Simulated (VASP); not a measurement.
# Ge (Fd-3m) in VASP: G0W0 quasiparticle levels with PBEsol

Aim: the G0W0 quasiparticle levels of Ge with PBEsol.

All numbers are computed with VASP 6.6.1; they aren't measurements. Logs are shortened: lines on timing, memory, paths and dates and some standing lists are left out, and cuts for length are marked.

## (1) The cell of the first run

Symmetry: Fd-3m, No. 227, cubic system. Conventional cell: a = 5.619 Å, b = 5.619 Å, c = 5.619 Å, α = 90.00°, β = 90.00°, γ = 90.00°. Within 3.2 Å of Ge (site symmetry -43m) lie 4 Ge at 2.43 Å.

## (2) G0W0 quasiparticle levels, PBEsol

POSCAR

```
Ge
1.0
    0.0000000000      2.8094867369      2.8094867369
    2.8094867369      0.0000000000      2.8094867369
    2.8094867369      2.8094867369      0.0000000000
Ge
2
Direct
    0.0000000000      0.0000000000      0.0000000000
    0.2500000000      0.2500000000      0.2500000000
```

INCAR.step1

```
ALGO = Normal
EDIFF = 1E-8
ENCUT = 500
GGA = PS
ISMEAR = 0
LASPH = T
LCHARG = F
LREAL = F
LWAVE = T
NELM = 100
PREC = Accurate
SIGMA = 0.01
```

INCAR.step2

```
ALGO = Exact
EDIFF = 1E-8
ENCUT = 500
GGA = PS
ISMEAR = 0
ISTART = 1
LASPH = T
LCHARG = F
LOPTICS = T
LREAL = F
LWAVE = T
NBANDS = 114
NELM = 1
PREC = Accurate
SIGMA = 0.01
```

INCAR.step3

```
ALGO = EVGW0
EDIFF = 1E-8
ENCUT = 500
ENCUTGW = 100.0
GGA = PS
ISMEAR = 0
ISTART = 1
LASPH = T
LCHARG = F
LREAL = F
LWAVE = F
NBANDS = 114
NBANDSGW = 22
NELMGW = 1
NOMEGA = 48
PREC = Accurate
PRECFOCK = Fast
SIGMA = 0.01
```

KPOINTS

```
k-points
0
Gamma
  4 4 4
```

Potentials or basis: VASP PAW PBE potentials, release 64 (Ge_d_GW).

Started as:

```bash
> cat potpaw_PBE.64/Ge_d_GW/POTCAR > POTCAR
> cp INCAR.step1 INCAR
> mpirun -np 1 vasp_std > vasp.out
> cp INCAR.step2 INCAR
> mpirun -np 1 vasp_std > vasp.out
> cp INCAR.step3 INCAR
> mpirun -np 1 vasp_std > vasp.out
```

OUTCAR:

```text
EDIFF = 1E-8
   ENCUT = 500
   ENCUTGW = 100.0
   GGA = PS
   ISMEAR = 0
   ISTART = 1
   LASPH = T
   LREAL = F
   NELMGW = 1
   PREC = Accurate
   PRECFOCK = Fast

 ion  position               nearest neighbor table
   1  0.000  0.000  0.000-   2 2.43   2 2.43   2 2.43   2 2.43
   2  0.250  0.250  0.250-   1 2.43   1 2.43   1 2.43   1 2.43

  LATTYP: Found a face centered cubic cell.
 ALAT       =     5.6189734738

  Lattice vectors:

 A1 = (   0.0000000000,   2.8094867369,   2.8094867369)
 A2 = (   2.8094867369,   0.0000000000,   2.8094867369)
 A3 = (   2.8094867369,   2.8094867369,   0.0000000000)

Analysis of symmetry for initial positions (statically):
=====================================================================
 Subroutine PRICEL returns:
 Original cell was already a primitive cell.

 Routine SETGRP: Setting up the symmetry group for a
 face centered cubic supercell.

 Subroutine GETGRP returns: Found 48 space group operations
 (whereof 24 operations were pure point group operations)
 out of a pool of 48 trial point group operations.

The static configuration has the point symmetry T_d .
 The point group associated with its full space group is O_h .

Analysis of symmetry for dynamics (positions and initial velocities):
=====================================================================
 Subroutine PRICEL returns:
 Original cell was already a primitive cell.

 Routine SETGRP: Setting up the symmetry group for a
 face centered cubic supercell.

 Subroutine GETGRP returns: Found 48 space group operations
 (whereof 24 operations were pure point group operations)
 out of a pool of 48 trial point group operations.

The dynamic configuration has the point symmetry T_d .
 The point group associated with its full space group is O_h .

 Subroutine INISYM returns: Found 48 space group operations
 (whereof 24 operations are pure point group operations),
 and found     1 'primitive' translations

----------------------------------------------------------------------------------------

                                     Primitive cell

  volume of cell :      44.3518

  direct lattice vectors                    reciprocal lattice vectors
     0.000000000  2.809486737  2.809486737    -0.177968450  0.177968450  0.177968450
     2.809486737  0.000000000  2.809486737     0.177968450 -0.177968450  0.177968450
     2.809486737  2.809486737  0.000000000     0.177968450  0.177968450 -0.177968450

  length of vectors
     3.973214247  3.973214247  3.973214247     0.308250398  0.308250398  0.308250398

  position of ions in fractional coordinates (direct lattice)
     0.000000000  0.000000000  0.000000000
     0.250000000  0.250000000  0.250000000

  ion indices of the primitive-cell ions
   primitive index   ion index
                 1           1
                 2           2

----------------------------------------------------------------------------------------

 KPOINTS: k-points

Automatic generation of k-mesh.
 Grid dimensions read from file:
 generate k-points for:    4    4    4

 Generating k-lattice:

  Cartesian coordinates                     Fractional coordinates (reciprocal lattice)
    -0.044492113  0.044492113  0.044492113     0.250000000  0.000000000  0.000000000
     0.044492113 -0.044492113  0.044492113     0.000000000  0.250000000  0.000000000
     0.044492113  0.044492113 -0.044492113     0.000000000  0.000000000  0.250000000

  Length of vectors
     0.077062599  0.077062599  0.077062599

  Shift w.r.t. Gamma in fractional coordinates (k-lattice)
     0.000000000  0.000000000  0.000000000

 Subroutine IBZKPT returns following result:
 ===========================================

 Found      8 irreducible k-points:

 Following reciprocal coordinates:
            Coordinates               Weight
  0.000000  0.000000  0.000000      1.000000
  0.250000  0.000000  0.000000      8.000000
  0.500000  0.000000  0.000000      4.000000
  0.250000  0.250000  0.000000      6.000000
  0.500000  0.250000  0.000000     24.000000
 -0.250000  0.250000  0.000000     12.000000
  0.500000  0.500000  0.000000      3.000000
 -0.250000  0.500000  0.250000      6.000000
   k-points           NKPTS =      8   k-points in BZ     NKDIM =     64   number of bands    NBANDS=    114
   number of dos      NEDOS =    301   number of ions     NIONS =      2
   total plane-waves  NPLWV =  27000
   dimension x,y,z NGX =    30 NGY =   30 NGZ =   30
   dimension x,y,z NGXF=    60 NGYF=   60 NGZF=   60
   ions per type =               2
   NGX,Y,Z   is equivalent  to a cutoff of  12.55, 12.55, 12.55 a.u.
   NGXF,Y,Z  is equivalent  to a cutoff of  25.11, 25.11, 25.11 a.u.
 SYSTEM =  unknown system
   PREC   = accura    normal or accurate (medium, high low for compatibility)
   ISTART =      1    job   : 0-new  1-cont  2-samecut
   ICHARG =      0    charge: 1-file 2-atom 10-const
   ISPIN  =      1    spin polarized calculation?
   LNONCOLLINEAR =      F non collinear calculations
   LSORBIT =      F    spin-orbit coupling
   LASPH  =      T    aspherical Exc in radial PAW
   ENCUT  =  500.0 eV  36.75 Ry    6.06 a.u.   7.24  7.24  7.24*2*pi/ulx,y,z
   NELM   =     60;   NELMIN=  2; NELMDL=  0     # of ELM steps
   EDIFF  = 0.1E-07   stopping-criterion for ELM
   LREAL  =      F    real-space projection
   EDIFFG = 0.1E-06   stopping-criterion for IOM
   NSW    =      0    number of steps for IOM
   IBRION =     -1    ionic relax: 0-MD 1-quasi-New 2-CG
   NFREE  =      0    steps in history (QN), initial steepest desc. (CG)
   ISIF   =      0    stress and relaxation
   ISYM   =      3    0-nonsym 1-usesym 2-fastsym
   POTIM  = 0.5000    time-step for ionic-motion
   TEBEG  =    0.0;   TEEND  =   0.0 temperature during run
   PSTRESS=    0.0 pullay stress
   NELECT =      28.0000    total number of electrons
   NUPDOWN=      -1.0000    fix difference up-down
   EMIN   =  10.00;   EMAX   =-10.00  energy-range for DOS
   EFERMI =   0.00;   METHOD = LEGACY
   ISMEAR =     0;   SIGMA  =   0.01  broadening in eV -4-tet -1-fermi 0-gaus
   EFERMI_NEDOS =   21; number of points for ismear=-14 and -15
   IALGO  =     38    algorithm
   IMIX   =      4    mixing-type and parameters
     AMIX     =   0.40;   BMIX     =  1.00
     AMIX_MAG =   1.60;   BMIX_MAG =  1.00
  volume/ion in A,a.u.               =      22.18       149.65
  Fermi-wavevector in a.u.,A,eV,Ry     =   1.404399  2.653929 26.835269  1.972337
  Thomas-Fermi vector in A             =   2.526965
   LORBIT       =      0    0 simple, 1 ext, 2 COOP (PROOUT), +10 PAW based schemes
   GGA     = PS    functional components
   LHFCALC =     T    Hartree Fock is set to
   PRECFOCK=fast      Normal, Fast or Accurate (Low or Medium for compatibility)
   ENCUT4O =  -1.0   cutoff for four orbital integrals eV
   NKREDX  =     1    reduce k-point grid by
   NKREDY  =     1    reduce k-point grid by
   NKREDZ  =     1    reduce k-point grid by
   AEXX    =    1.0000 exact exchange contribution
   HFSCREEN=    0.0000 screening length (either q_TF or 0.3 A-1)
   HFSCREENC=   0.0000 screening length for correlation (either q_TF or 0.3 A-1)
   ENCUTFOCK=  -1.0 apply spherical cutoff to Coloumb kernel
   IVDW    =     0    specifies the selected vdW correction
   LEPSILON=     F    determine dielectric tensor
   LRPA    =     F    only Hartree local field effects (RPA)
   LRPAFORCE           =     F    calculate RPA forces
   ENCUTGW             = 100.0    cutoff for response function in eV
   ENCUTGWSOFT         =  80.0    soft cutoff for Coulomb kernel in GW response function in eV
   ENCUTLF             =  -1.0    cutoff for local field effects
   NELMGW              =     1    number of iterations in solving QP/BSE equation
   NELMHF              =     1    number of iterations in the inner HF iteration
   NKREDLFX            =     1    NKREDLFY  =   1   NKREDLFZ  =   1
 non-spin polarized calculation
 Gauss-broadening in eV      SIGMA  =   0.01
  energy-cutoff  :      500.00
  volume of cell :       44.35
 maximum number of plane-waves:      1158
 NGX is ok and might be reduce to    30
  NGX = 16; NGY = 16; NGZ = 16
   NGX = 15   NGY = 15   NGZ = 15
 maximum number of plane-waves:       113
 NGX is ok and might be reduce to    14

 QP shifts <psi_nk| G(iteration)W_0 |psi_nk>: iteration 1
 for sc-GW calculations column KS-energies equals QP-energies in previous step
 and V_xc(KS)=  KS-energies - (<T + V_ion + V_H > + <T+V_H+V_ion>^1  + <V_x>^1)

 k-point   1 :       0.0000    0.0000    0.0000
  band No.  KS-energies  QP-energies   sigma(KS)   V_xc(KS)     V^pw_x(r,r')   Z            occupation Imag(sigma)

      1     -21.8529     -25.3169     -28.0589     -22.9595     -37.9379       0.6793       2.0000       0.3771
      2     -21.8529     -25.3169     -28.0589     -22.9595     -37.9379       0.6793       2.0000       0.3771
      3     -21.8529     -25.3169     -28.0589     -22.9595     -37.9379       0.6793       2.0000       0.3771
      4     -21.8146     -25.2682     -28.0558     -22.9491     -37.9187       0.6763       2.0000       0.3843
      5     -21.8146     -25.2682     -28.0558     -22.9491     -37.9187       0.6763       2.0000       0.3843
      6     -21.5918     -25.1300     -28.3338     -23.1416     -38.1438       0.6814       2.0000       0.3690
[... 14 lines left out ...]
     21      12.5011      12.6437     -10.4570     -10.6424      -5.0550       0.7688       0.0000      -0.3627
     22      13.6945      13.7261      -8.1445      -8.1853      -2.3744       0.7720       0.0000      -0.4690

 k-point   2 :       0.2500    0.0000    0.0000
  band No.  KS-energies  QP-energies   sigma(KS)   V_xc(KS)     V^pw_x(r,r')   Z            occupation Imag(sigma)

      1     -21.8718     -25.3302     -28.0338     -22.9384     -37.9150       0.6787       2.0000       0.3860
      2     -21.8718     -25.3302     -28.0338     -22.9384     -37.9150       0.6787       2.0000       0.3860
      3     -21.8433     -25.3126     -28.0644     -22.9604     -37.9436       0.6797       2.0000       0.3829
      4     -21.7845     -25.2483     -28.0964     -22.9825     -37.9534       0.6773       2.0000       0.3743
      5     -21.7845     -25.2483     -28.0964     -22.9825     -37.9534       0.6773       2.0000       0.3743
      6     -21.6189     -25.1342     -28.2984     -23.1343     -38.1188       0.6807       2.0000       0.3410
[... 14 lines left out ...]
     21      11.2875      11.3479      -9.6380      -9.7159      -4.3572       0.7760       0.0000      -0.3303
     22      13.8668      14.0010      -9.0368      -9.2112      -3.1302       0.7696       0.0000      -0.5233
[... 128 lines left out ...]
     21      15.8738      16.0422     -10.5754     -10.7955      -4.6559       0.7645       0.0000      -0.6327
     22      15.8738      16.0422     -10.5754     -10.7955      -4.6559       0.7645       0.0000      -0.6327

 k-point   8 :      -0.2500    0.5000    0.2500
  band No.  KS-energies  QP-energies   sigma(KS)   V_xc(KS)     V^pw_x(r,r')   Z            occupation Imag(sigma)

      1     -21.9030     -25.3403     -28.0000     -22.9152     -37.8901       0.6760       2.0000       0.3913
      2     -21.9030     -25.3403     -28.0000     -22.9152     -37.8901       0.6760       2.0000       0.3913
      3     -21.7533     -25.2341     -28.1348     -23.0128     -37.9912       0.6796       2.0000       0.3816
      4     -21.7533     -25.2341     -28.1348     -23.0128     -37.9912       0.6796       2.0000       0.3816
      5     -21.7016     -25.1887     -28.1936     -23.0586     -38.0320       0.6791       2.0000       0.3561
      6     -21.7016     -25.1887     -28.1936     -23.0586     -38.0320       0.6791       2.0000       0.3561
[... 14 lines left out ...]
     21      16.0515      16.2894     -10.2286     -10.5420      -3.9287       0.7591       0.0000      -0.7044
     22      16.0515      16.2894     -10.2286     -10.5420      -3.9287       0.7591       0.0000      -0.7044
```

Wall time 98 s (1 thread of Intel Xeon 6975P-C (Granite Rapids), shared host); peak memory 0.45 GiB.

Results:

| Quantity | Value |
| --- | --- |
| Quasiparticle gap | 0.81 eV |
| Least direct quasiparticle gap | 1.19 eV |
| Band gap of the starting levels on the mesh | 0.18 eV |
| Least direct gap of the starting levels on the mesh | 0.19 eV |

Caveat: the k points lie up to 0.48 Å⁻¹ apart; screening cutoff and mesh are small and nothing is extrapolated, so the quasiparticle values aren't converged.

Checking the settings:

The output of the VASP run above holds a warning:

```
Automatic setting of frequency mesh for GW failed. Frequency mesh
properly not suitable for determining QP energies. Consider
increasing number of kpoints.
```

The frequency grid, with NOMEGA = 48 and OMEGAMAX left to VASP, is too coarse for a Kohn–Sham gap of 0.18 eV. The warning speaks of k-points, but it appears when OMEGAMAX/NOMEGA is more than about half the Kohn–Sham gap, and a denser frequency grid ends it on the same k mesh.

The run was repeated with these lines in the INCAR, and nothing else changed:

```
NOMEGA = 368
OMEGAMAX = 30
```

The warning no longer appears. A third run, with NOMEGA = 560, tests whether that is enough.

|  | first run | second run | third run |
| --- | --- | --- | --- |
| quasiparticle gap (eV) | 0.81 | 0.79 | 0.79 |
| least direct quasiparticle gap (eV) | 1.19 | 1.18 | 1.17 |

Here the coarse grid did little harm: the three values of the gap lie within 0.02 eV, and those of the direct gap within 0.02 eV. That could only be known by checking. The k mesh, the bands and the response cutoff are unchanged, so this says nothing about their convergence.

All runs used VASP 6.6.1, the later ones in a build with local bug fixes that don't change this comparison. The second took 134 s on one core of an Intel Xeon 6975P-C, on a shared host.
